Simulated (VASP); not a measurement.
**GaAs: input slips in a phonon run and what they do**

Some phonon runs on GaAs get a fault in the input on purpose. Which of them show, and how? The starting structure is a measured crystal structure from the Crystallography Open Database.

Method: Kohn-Sham DFT with plane waves and PAW; LDA, in VASP 6.6.1.

### 1. The starting structure

The structure is cubic, space group F-43m (No. 216). The conventional cell has a = 5.654 Å, b = 5.654 Å, c = 5.654 Å, α = 90.00°, β = 90.00°, γ = 90.00°. As has 4 Ga at 2.45 Å nearest. Nearest to Ga lie 4 As at 2.45 Å. Farther neighbours are not listed.

Coordinates:

```cif
data_structure
_symmetry_space_group_name_H-M 'F-43m'
_symmetry_Int_Tables_number 216
_cell_length_a 5.6537
_cell_length_b 5.6537
_cell_length_c 5.6537
_cell_angle_alpha 90.000
_cell_angle_beta 90.000
_cell_angle_gamma 90.000
_cell_volume 180.72
loop_
_atom_site_label
_atom_site_type_symbol
_atom_site_symmetry_multiplicity
_atom_site_Wyckoff_symbol
_atom_site_fract_x
_atom_site_fract_y
_atom_site_fract_z
_atom_site_occupancy
As1 As 4 c 0.25000 0.25000 0.25000 1
Ga1 Ga 4 a 0.00000 0.00000 0.00000 1
```

### 2. Reference modes

The cell comes from a relaxation at this level, not shown (44.11 Å³).

INCAR reads:

```
SYSTEM = GaAs
PREC = Accurate
ENCUT = 450
EDIFF = 1E-08
NELM = 100
ISMEAR = 0
SIGMA = 0.03
LREAL = .FALSE.
ALGO = Normal
GGA = CA
NBANDS = 15
LORBIT = 11
LWAVE = .FALSE.
LCHARG = .FALSE.
KPAR = 2
IBRION = 8
LEPSILON = .TRUE.
ISIF = 2
```

POSCAR reads:

```
GaAs
1.0
    0.0000000000      2.8043737844      2.8043737844
    2.8043737844      0.0000000000      2.8043737844
    2.8043737844      2.8043737844      0.0000000000
As Ga
1 1
Direct
    0.7500000000      0.7500000000      0.7500000000
    0.0000000000      0.0000000000      0.0000000000
```

KPOINTS reads:

```
Automatic mesh
0
Gamma
6 6 6
0 0 0
```

PAW data sets: As and Ga_d (LDA family, release 64).

Command:

```
mpirun -np 2 vasp_std
```

What it wrote:

```text
[banner, memory and clock lines left out]
running    2 mpi-ranks, on    1 nodes
 distrk:  each k-point on    1 cores,    2 groups
 distr:  one band on    1 cores,    1 groups

 POSCAR found type information on POSCAR AsGa
 POSCAR found :  2 types and       2 ions
 LDA part: xc-table for (Slater(with rela. corr.)+CA(PZ))
 , standard interpolation
 POSCAR, INCAR and KPOINTS ok, starting setup
 FFT: planning ... GRIDC
 FFT: planning ... GRID_SOFT
 FFT: planning ... GRID
 WAVECAR not read
 entering main loop
       N       E                     dE             d eps       ncg     rms          rms(c)
DAV:   1     0.781365202911E+02    0.78137E+02   -0.83979E+03   488   0.155E+03
DAV:   2    -0.352670706203E+01   -0.81663E+02   -0.77940E+02   550   0.305E+02
DAV:   3    -0.974882256041E+01   -0.62221E+01   -0.62028E+01   564   0.678E+01
DAV:   4    -0.985378787202E+01   -0.10497E+00   -0.10495E+00   579   0.988E+00
DAV:   5    -0.985521550012E+01   -0.14276E-02   -0.14276E-02   592   0.101E+00    0.307E+00
DAV:   6    -0.966162075546E+01    0.19359E+00   -0.23348E-01   762   0.889E+00    0.180E+00
DAV:   7    -0.961786903403E+01    0.43752E-01   -0.68781E-02   673   0.204E+00    0.526E-01
DAV:   8    -0.961460472450E+01    0.32643E-02   -0.95001E-03   599   0.112E+00    0.109E-01
DAV:   9    -0.961457709801E+01    0.27626E-04   -0.73316E-04   600   0.348E-01    0.425E-02
DAV:  10    -0.961458310380E+01   -0.60058E-05   -0.42409E-05   727   0.705E-02    0.225E-02
DAV:  11    -0.961458824292E+01   -0.51391E-05   -0.70154E-06   571   0.420E-02    0.256E-03
DAV:  12    -0.961458811880E+01    0.12412E-06   -0.52891E-07   739   0.105E-02    0.200E-03
DAV:  13    -0.961458812092E+01   -0.21232E-08   -0.72333E-08   592   0.220E-03
   1 F= -.96145881E+01 E0= -.96145881E+01  d E =-.108533E-11
 Linear response reoptimize wavefunctions to high precision
DAV:   1    -0.961458812105E+01   -0.12369E-09   -0.13873E-09   503   0.313E-04
DAV:   2    -0.961458812108E+01   -0.29559E-10   -0.12067E-10   352   0.113E-04
 Linear response G [H, r] |phi>, progress :
  Direction:   1
       N       E                     dE             d eps       ncg     rms
RMM:   1    -0.416757567059E+02   -0.41676E+02    0.24707E+02   571   0.231E+02
RMM:   2    -0.574858411681E+02   -0.15810E+02   -0.34719E+01   965   0.344E+01
RMM:   3    -0.585283833565E+02   -0.10425E+01   -0.23409E+00   941   0.810E+00
[... 3 lines left out ...]
RMM:   7    -0.585803992584E+02    0.41198E-04   -0.32192E-04  1037   0.639E-02
RMM:   8    -0.585803932827E+02    0.59757E-05   -0.69107E-05  1050   0.244E-02
RMM:   9    -0.585803907923E+02    0.24904E-05   -0.22535E-05  1028   0.109E-02
RMM:  10    -0.585803904654E+02    0.32689E-06   -0.14806E-05   992   0.571E-03
RMM:  11    -0.585803902890E+02    0.17640E-06   -0.12370E-05   873   0.371E-03
RMM:  12    -0.585803899408E+02    0.34819E-06   -0.86584E-06   773   0.294E-03
RMM:  13    -0.585803902534E+02   -0.31262E-06   -0.11796E-05   641   0.254E-03
RMM:  14    -0.585803898957E+02    0.35773E-06   -0.81766E-06   580   0.242E-03
RMM:  15    -0.585803901635E+02   -0.26775E-06   -0.10890E-05   538   0.223E-03
RMM:  16    -0.585803900147E+02    0.14880E-06   -0.94263E-06   524   0.226E-03
RMM:  17    -0.585803900712E+02   -0.56557E-07   -0.99935E-06   511   0.221E-03
 Linear response G [H, r] |phi>, progress :
  Direction:   2
       N       E                     dE             d eps       ncg     rms
RMM:   1    -0.409078328348E+02   -0.40908E+02    0.21655E+02   575   0.230E+02
RMM:   2    -0.578920987498E+02   -0.16984E+02   -0.28293E+01   967   0.337E+01
RMM:   3    -0.595999401537E+02   -0.17078E+01   -0.22999E+00   939   0.826E+00
RMM:   4    -0.596709068139E+02   -0.70967E-01   -0.18960E-01  1010   0.253E+00
RMM:   5    -0.596727308884E+02   -0.18241E-02   -0.17753E-02  1006   0.640E-01
RMM:   6    -0.596730521814E+02   -0.32129E-03   -0.19372E-03  1025   0.191E-01
RMM:   7    -0.596730200016E+02    0.32180E-04   -0.33852E-04  1039   0.639E-02
RMM:   8    -0.596730160535E+02    0.39482E-05   -0.91025E-05  1041   0.238E-02
RMM:   9    -0.596730147554E+02    0.12981E-05   -0.57017E-05  1036   0.110E-02
RMM:  10    -0.596730136011E+02    0.11543E-05   -0.41495E-05   994   0.625E-03
RMM:  11    -0.596730137840E+02   -0.18296E-06   -0.42390E-05   869   0.453E-03
RMM:  12    -0.596730135935E+02    0.19053E-06   -0.40597E-05   736   0.364E-03
RMM:  13    -0.596730132809E+02    0.31258E-06   -0.37153E-05   627   0.348E-03
RMM:  14    -0.596730138598E+02   -0.57891E-06   -0.43195E-05   579   0.313E-03
RMM:  15    -0.596730130003E+02    0.85958E-06   -0.34345E-05   537   0.321E-03
RMM:  16    -0.596730141877E+02   -0.11874E-05   -0.46471E-05   544   0.302E-03
RMM:  17    -0.596730129261E+02    0.12616E-05   -0.33636E-05   526   0.317E-03
 Linear response G [H, r] |phi>, progress :
  Direction:   3
       N       E                     dE             d eps       ncg     rms
RMM:   1    -0.355115989349E+02   -0.35512E+02    0.28136E+02   560   0.221E+02
RMM:   2    -0.409023950718E+02   -0.53908E+01   -0.36218E+01   935   0.310E+01
RMM:   3    -0.405695499355E+02    0.33285E+00   -0.16612E+00   964   0.787E+00
[...]
RMM:   5    -0.677148497366E+01    0.12088E-03   -0.26741E-03  2763   0.419E-01    0.463E-02
RMM:   6    -0.677822898627E+01   -0.67440E-02   -0.29044E-04  2822   0.108E-01    0.143E-02
RMM:   7    -0.677821784148E+01    0.11145E-04   -0.19106E-05  2866   0.314E-02    0.580E-03
RMM:   8    -0.677838284979E+01   -0.16501E-03   -0.18286E-05  2850   0.107E-02    0.829E-04
RMM:   9    -0.677838437033E+01   -0.15205E-05   -0.26156E-07  2897   0.383E-03    0.389E-04
RMM:  10    -0.677837645483E+01    0.79155E-05   -0.27974E-06  2899   0.149E-03    0.568E-05
RMM:  11    -0.677837841932E+01   -0.19645E-05    0.43405E-07  2811   0.590E-04    0.403E-05
RMM:  12    -0.677837973922E+01   -0.13199E-05    0.54280E-07  2345   0.283E-04    0.726E-06
 change of polarisation eV/A/(eV/A) component  2 :     1.767    13.178     0.419
 dielectric tensor                  component  2 :     7.247    55.059     1.720
 Linear response to external field, progress :
  Direction:   3
       N       E                     dE             d eps       ncg     rms          rms(c)
RMM:   1    -0.718459491541E+00   -0.71846E+00    0.43283E+00  1509   0.847E+00
RMM:   2    -0.669960725863E+01   -0.59811E+01   -0.27759E-02  2645   0.190E+00    0.271E+00
RMM:   3    -0.666319186504E+01    0.36415E-01   -0.41817E-02  2758   0.130E+00    0.158E+00
RMM:   4    -0.677152726959E+01   -0.10834E+00   -0.48274E-02  2761   0.154E+00    0.101E-01
RMM:   5    -0.677151280256E+01    0.14467E-04   -0.27011E-03  2763   0.420E-01    0.461E-02
RMM:   6    -0.677823244024E+01   -0.67196E-02   -0.27990E-04  2824   0.108E-01    0.142E-02
RMM:   7    -0.677822372623E+01    0.87140E-05   -0.18567E-05  2860   0.314E-02    0.576E-03
RMM:   8    -0.677838138315E+01   -0.15766E-03   -0.16285E-05  2862   0.107E-02    0.830E-04
RMM:   9    -0.677838358685E+01   -0.22037E-05   -0.60801E-07  2899   0.381E-03    0.379E-04
RMM:  10    -0.677837651371E+01    0.70731E-05   -0.27649E-06  2900   0.148E-03    0.566E-05
RMM:  11    -0.677837717586E+01   -0.66215E-06    0.77509E-07  2823   0.586E-04    0.395E-05
RMM:  12    -0.677837892588E+01   -0.17500E-05    0.41927E-07  2348   0.280E-04    0.735E-06
 change of polarisation eV/A/(eV/A) component  3 :     1.438     0.763    13.178
 dielectric tensor                  component  3 :     5.899     3.131    55.059
 Linear response DOF=           2
 Linear response progress:
  Degree of freedom:   1/  2
       N       E                     dE             d eps       ncg     rms          rms(c)
RMM:   1    -0.449226365869E-01   -0.44923E-01    0.63924E-02  3020   0.154E+00
RMM:   2    -0.444919638128E-01    0.43067E-03   -0.41314E-03  2471   0.392E-01    0.838E-02
RMM:   3    -0.444533883082E-01    0.38576E-04   -0.48176E-04  2711   0.126E-01    0.461E-02
RMM:   4    -0.446156646641E-01   -0.16228E-03   -0.16615E-04  2716   0.569E-02    0.417E-03
RMM:   5    -0.446098366438E-01    0.58280E-05   -0.18867E-05  2832   0.167E-02    0.235E-03
RMM:   6    -0.445962912829E-01    0.13545E-04    0.13428E-07  2722   0.507E-03    0.639E-04
RMM:   7    -0.445963580258E-01   -0.66743E-07    0.32141E-07  2792   0.179E-03    0.301E-04
RMM:   8    -0.445951165494E-01    0.12415E-05    0.19732E-07  2718   0.694E-04    0.418E-05
RMM:   9    -0.445950434011E-01    0.73148E-07   -0.57512E-09  2865   0.247E-04    0.135E-05
RMM:  10    -0.445950183968E-01    0.25004E-07   -0.61615E-09  2751   0.104E-04    0.415E-06
RMM:  11    -0.445949621903E-01    0.56206E-07   -0.11911E-09  2770   0.449E-05    0.156E-06
RMM:  12    -0.445949889631E-01   -0.26773E-07   -0.24592E-09  2482   0.232E-05    0.424E-07
RMM:  13    -0.445949706289E-01    0.18334E-07   -0.39576E-09  1618   0.151E-05    0.385E-07
RMM:  14    -0.445949345411E-01    0.36088E-07   -0.42375E-09  1389   0.124E-05    0.121E-07
RMM:  15    -0.445949739433E-01   -0.39402E-07   -0.47988E-09  1143   0.114E-05    0.323E-08
 first order change of Fermi-energy  -0.70463E+00
 force on displaced ion       1 direction 1 :  -9.691  -0.000  -0.000
 Born effective charge ion    1 direction 1 :  -3.063   0.000   0.000
 Linear response progress:
  Degree of freedom:   2/  2
       N       E                     dE             d eps       ncg     rms          rms(c)
RMM:   1    -0.167302891986E+00   -0.16730E+00    0.10744E-01  1745   0.851E+00
RMM:   2    -0.165622197163E+00    0.16807E-02   -0.25460E-02  2588   0.132E+00    0.439E-02
RMM:   3    -0.165771772685E+00   -0.14958E-03   -0.30382E-03  2717   0.369E-01    0.281E-02
RMM:   4    -0.165618570652E+00    0.15320E-03   -0.14860E-03  2861   0.156E-01    0.748E-03
RMM:   5    -0.165613879721E+00    0.46909E-05   -0.21946E-04  2810   0.383E-02    0.378E-03
RMM:   6    -0.165606959845E+00    0.69199E-05   -0.86939E-05  2838   0.139E-02    0.376E-04
RMM:   7    -0.165598930963E+00    0.80289E-05   -0.26380E-05  2814   0.571E-03    0.261E-04
RMM:   8    -0.165598693169E+00    0.23779E-06   -0.21419E-05  2845   0.255E-03    0.860E-05
RMM:   9    -0.165597902223E+00    0.79095E-06   -0.85481E-06  2831   0.113E-03    0.165E-05
RMM:  10    -0.165597297389E+00    0.60483E-06   -0.33843E-06  2848   0.552E-04    0.491E-06
RMM:  11    -0.165597196082E+00    0.10131E-06   -0.24028E-06  2834   0.267E-04    0.309E-06
RMM:  12    -0.165597081799E+00    0.11428E-06   -0.93514E-07  2902   0.141E-04    0.202E-06
RMM:  13    -0.165597154449E+00   -0.72650E-07   -0.16230E-06  2878   0.818E-05    0.959E-07
RMM:  14    -0.165597024425E+00    0.13002E-06   -0.15055E-07  2739   0.531E-05    0.833E-07
[...]
RMM:  19    -0.165597041141E+00   -0.32832E-07   -0.26301E-08  1724   0.268E-05    0.238E-07
RMM:  20    -0.165597019762E+00    0.21379E-07   -0.65616E-09  1685   0.264E-05    0.227E-07
RMM:  21    -0.165597038956E+00   -0.19193E-07   -0.64621E-09  1657   0.262E-05    0.201E-07
RMM:  22    -0.165596979217E+00    0.59739E-07   -0.20368E-09  1635   0.261E-05    0.170E-07
RMM:  23    -0.165597058545E+00   -0.79328E-07   -0.24188E-09  1591   0.261E-05    0.157E-07
RMM:  24    -0.165597040295E+00    0.18250E-07   -0.33476E-09  1585   0.260E-05    0.142E-07
RMM:  25    -0.165596997758E+00    0.42537E-07   -0.40682E-09  1566   0.260E-05    0.117E-07
RMM:  26    -0.165597008790E+00   -0.11032E-07   -0.39132E-09  1578   0.260E-05    0.664E-08
 first order change of Fermi-energy   0.72084E+00
 force on displaced ion       2 direction 1 :  -9.674   0.000   0.000
 Born effective charge ion    2 direction 1 :   2.014   0.000   0.000
 Born effective charges drift removed
 Linear response finished
```

Elapsed: 2.3 min, on 2 MPI ranks of Intel Xeon 6975P-C (Granite Rapids), shared host; peak memory 0.39 GiB.

The logs omit lines about the potential files and the build; timing stands in the text.

OUTCAR, selected parts (step 2):

```text
ion  position               nearest neighbor table
   1  0.750  0.750  0.750-   2 2.43   2 2.43   2 2.43   2 2.43
   2  0.000  0.000  0.000-   1 2.43   1 2.43   1 2.43   1 2.43

  LATTYP: Found a face centered cubic cell.
 ALAT       =     5.6087475688

 Subroutine GETGRP returns: Found 24 space group operations
 (whereof 24 operations were pure point group operations)

The static configuration has the point symmetry T_d .

 Found     16 irreducible k-points:

   k-points           NKPTS =     16   k-points in BZ     NKDIM =     16   number of bands    NBANDS=     15

   dimension x,y,z NGX =    28 NGY =   28 NGZ =   28
   dimension x,y,z NGXF=    56 NGYF=   56 NGZF=   56

   ENCUT  =  450.0 eV  33.07 Ry    5.75 a.u.   6.86  6.86  6.86*2*pi/ulx,y,z

   NELECT =      18.0000    total number of electrons

 k-points in reciprocal lattice and weights: Automatic mesh
   0.00000000  0.00000000  0.00000000       0.005
   0.16666667  0.00000000  0.00000000       0.037
   0.33333333  0.00000000  0.00000000       0.037
   0.50000000  0.00000000  0.00000000       0.019
   0.16666667  0.16666667  0.00000000       0.028
   0.33333333  0.16666667  0.00000000       0.111
   0.50000000  0.16666667  0.00000000       0.111
  -0.33333333  0.16666667  0.00000000       0.111
  -0.16666667  0.16666667  0.00000000       0.056
[...]
-0.33333333  0.33333333  0.16666667       0.111
  -0.33333333  0.50000000  0.16666667       0.056

 average (electrostatic) potential at core
       1 -53.5566       2 -67.3271

  Total       -0.0047105     -0.0047105     -0.0047105      0.0000000     -0.0000000     -0.0000000
  in kB       -0.1710960     -0.1710960     -0.1710960      0.0000000     -0.0000000     -0.0000000
  external PRESSURE =      -0.1710960 kB  Pullay stress =       0.0000000 kB

  energy-cutoff  :      450.00
  volume of cell :       44.11
      direct lattice vectors                 reciprocal lattice vectors
     0.000000000  2.804373784  2.804373784    -0.178292923  0.178292923  0.178292923
     2.804373784  0.000000000  2.804373784     0.178292923 -0.178292923  0.178292923
     2.804373784  2.804373784  0.000000000     0.178292923  0.178292923 -0.178292923

 POSITION                                       TOTAL-FORCE (eV/Angst)
 -----------------------------------------------------------------------------------
      4.20656      4.20656      4.20656        -0.000000      0.000000     -0.000000
      0.00000      0.00000      0.00000         0.000000     -0.000000      0.000000
 -----------------------------------------------------------------------------------
    total drift:                               -0.000001     -0.000001     -0.000001

 MACROSCOPIC STATIC DIELECTRIC TENSOR (including local field effects in DFT)
 ------------------------------------------------------
          55.058711     0.000000    -0.000000
          -0.000000    55.058711     0.000000
           0.000000     0.000000    55.058711
 ------------------------------------------------------

 PIEZOELECTRIC TENSOR (including local field effects)  for field in x, y, z        (C/m^2)
          XX          YY          ZZ          XY          YZ          ZX
  --------------------------------------------------------------------------------
  x    -0.00000     0.00000     0.00000     0.00000     1.31957     0.00000
  y    -0.00000     0.00000    -0.00000     0.00000     0.00000     1.31957
  z     0.00000     0.00000     0.00000     1.31957     0.00000     0.00000

 BORN EFFECTIVE CHARGES (including local field effects) (in |e|, cummulative output)
 ---------------------------------------------------------------------------------
 ion    1
    1    -2.54474    -0.00000    -0.00000
    2     0.00000    -2.54474     0.00000
    3     0.00000     0.00000    -2.54474
 ion    2
    1     2.54474     0.00000     0.00000
    2     0.00000     2.54474     0.00000
    3    -0.00000    -0.00000     2.54474

 Eigenvectors and eigenvalues of the dynamical matrix
 ----------------------------------------------------

   1 f  =    8.094703 THz    50.860520 2PiTHz  270.010234 cm-1    33.476987 meV
             X         Y         Z           dx          dy          dz
      4.206561  4.206561  4.206561     0.000000    0.694590    0.000000
      0.000000  0.000000  0.000000     0.000000   -0.719405    0.000000

   2 f  =    8.094703 THz    50.860520 2PiTHz  270.010234 cm-1    33.476987 meV
             X         Y         Z           dx          dy          dz
      4.206561  4.206561  4.206561    -0.694590    0.000000    0.000000
      0.000000  0.000000  0.000000     0.719405    0.000000    0.000000

   3 f  =    8.094703 THz    50.860520 2PiTHz  270.010234 cm-1    33.476987 meV
             X         Y         Z           dx          dy          dz
      4.206561  4.206561  4.206561     0.000000    0.000000   -0.694590
      0.000000  0.000000  0.000000     0.000000    0.000000    0.719405

   4 f/i=    0.003462 THz     0.021754 2PiTHz    0.115489 cm-1     0.014319 meV
             X         Y         Z           dx          dy          dz
      4.206561  4.206561  4.206561     0.719405    0.000000    0.000000
      0.000000  0.000000  0.000000     0.694590    0.000000    0.000000

   5 f/i=    0.003462 THz     0.021754 2PiTHz    0.115489 cm-1     0.014319 meV
             X         Y         Z           dx          dy          dz
      4.206561  4.206561  4.206561     0.000000   -0.719405    0.000000
      0.000000  0.000000  0.000000     0.000000   -0.694590    0.000000

   6 f/i=    0.003462 THz     0.021754 2PiTHz    0.115489 cm-1     0.014319 meV
             X         Y         Z           dx          dy          dz
      4.206561  4.206561  4.206561     0.000000    0.000000    0.719405
      0.000000  0.000000  0.000000     0.000000    0.000000    0.694590

 MACROSCOPIC STATIC DIELECTRIC TENSOR IONIC CONTRIBUTION
 ------------------------------------------------------
           2.743591    -0.000000     0.000000
          -0.000000     2.743591     0.000000
           0.000000     0.000000     2.743591
 ------------------------------------------------------

 ELASTIC MODULI CONTR FROM IONIC RELAXATION (kBar)
 Direction    XX          YY          ZZ          XY          YZ          ZX
 --------------------------------------------------------------------------------
 XX          -0.0000      0.0000      0.0000     -0.0000      0.0000      0.0000
 YY           0.0000     -0.0000     -0.0000     -0.0000     -0.0000      0.0000
 ZZ           0.0000     -0.0000     -0.0000      0.0000     -0.0000      0.0000
 XY          -0.0000     -0.0000      0.0000   -192.7043     -0.0000     -0.0000
 YZ           0.0000     -0.0000     -0.0000     -0.0000   -192.7043      0.0000
 ZX           0.0000      0.0000      0.0000     -0.0000      0.0000   -192.7043
 --------------------------------------------------------------------------------

 PIEZOELECTRIC TENSOR IONIC CONTR  for field in x, y, z        (C/m^2)
          XX          YY          ZZ          XY          YZ          ZX
  --------------------------------------------------------------------------------
  x     0.00000    -0.00000    -0.00000    -0.00000    -0.68419     0.00000
  y     0.00000     0.00000     0.00000    -0.00000     0.00000    -0.68419
  z    -0.00000    -0.00000     0.00000    -0.68419    -0.00000    -0.00000
```

Energies printed during the response cycles are not total energies of the cell.

Reference: the zone-centre mode is T2 270.0 cm⁻¹.

### Correction: too coarse a k mesh for the dielectric tensor

The dielectric tensor of the phonon run in step 2 comes from a 6×6×6 mesh. It converges far more slowly with the k mesh than the energy does, because the transitions with the least energy weigh most and often lie in a small part of the zone. VASP doesn't warn of that, so only denser meshes can show it.

The rerun has a denser mesh (without the modes, to save time). Changes to INCAR:

```diff
-KPAR = 2
-IBRION = 8
```

KPOINTS:

```
Automatic mesh
0
Gamma
48 48 48
0 0 0
```

VASP rounds the bands to 16 for these ranks. The runs side by side:

| run | k mesh | ε∞ xx | Born charge xx of the first As (e) | Born charge xx of the first Ga (e) | wall time |
| --- | --- | --- | --- | --- | --- |
| first run | 6×6×6 | 55.059 | -2.545 | 2.545 | 2.3 min |
| the same again | 6×6×6 | 55.059 | -2.545 | 2.545 | 1.7 min (on 32 ranks) |
| test | 9×9×9 | 25.289 | -2.167 | 2.167 | 1.8 min (on 32 ranks) |
| test | 12×12×12 | 18.243 | -2.086 | 2.086 | 2.9 min (on 32 ranks) |
| test | 18×18×18 | 14.871 | -2.056 | 2.056 | 5.9 min (on 32 ranks) |
| test | 24×24×24 | 14.169 | -2.052 | 2.052 | 12 min (on 32 ranks) |
| test | 36×36×36 | 13.885 | -2.050 | 2.050 | 28 min |
| rerun | 48×48×48 | 13.842 | -2.050 | 2.050 | 51 min |

The last two rows agree within 0.044 in ε∞ and 0.001 e, so these results are converged in this setting to about that. The first run was on 2 MPI ranks of Intel Xeon 6975P-C (Granite Rapids), shared host. The new runs used another build of VASP 6.6.1, and the rerun was on 8 MPI ranks of AMD EPYC (Zen 4) in a virtual machine, shared host.

ε∞ xx goes from 55.059 to 13.842 (-74.9 %), the Born charge xx of the first As goes from -2.545 to -2.050 e (-19.4 %) and the Born charge xx of the first Ga goes from 2.545 to 2.050 e (-19.4 %). The new values replace the first ones. The other numbers above are still those of the first settings.

(Continued in part 2 of 2.)

[Lines on the potential files, build, host, timing and source positions are cut from VASP's logs without a mark.]

[Logs are printed without paths, hosts, clocks, repeated set-up lines and the standing remarks that a program may print on its own settings, such as how far it seeks lower states.]

[Hosts, paths, dates, database ids (printed as entryN), source tags and the programs' standing remarks are cut or masked in the printed files.]
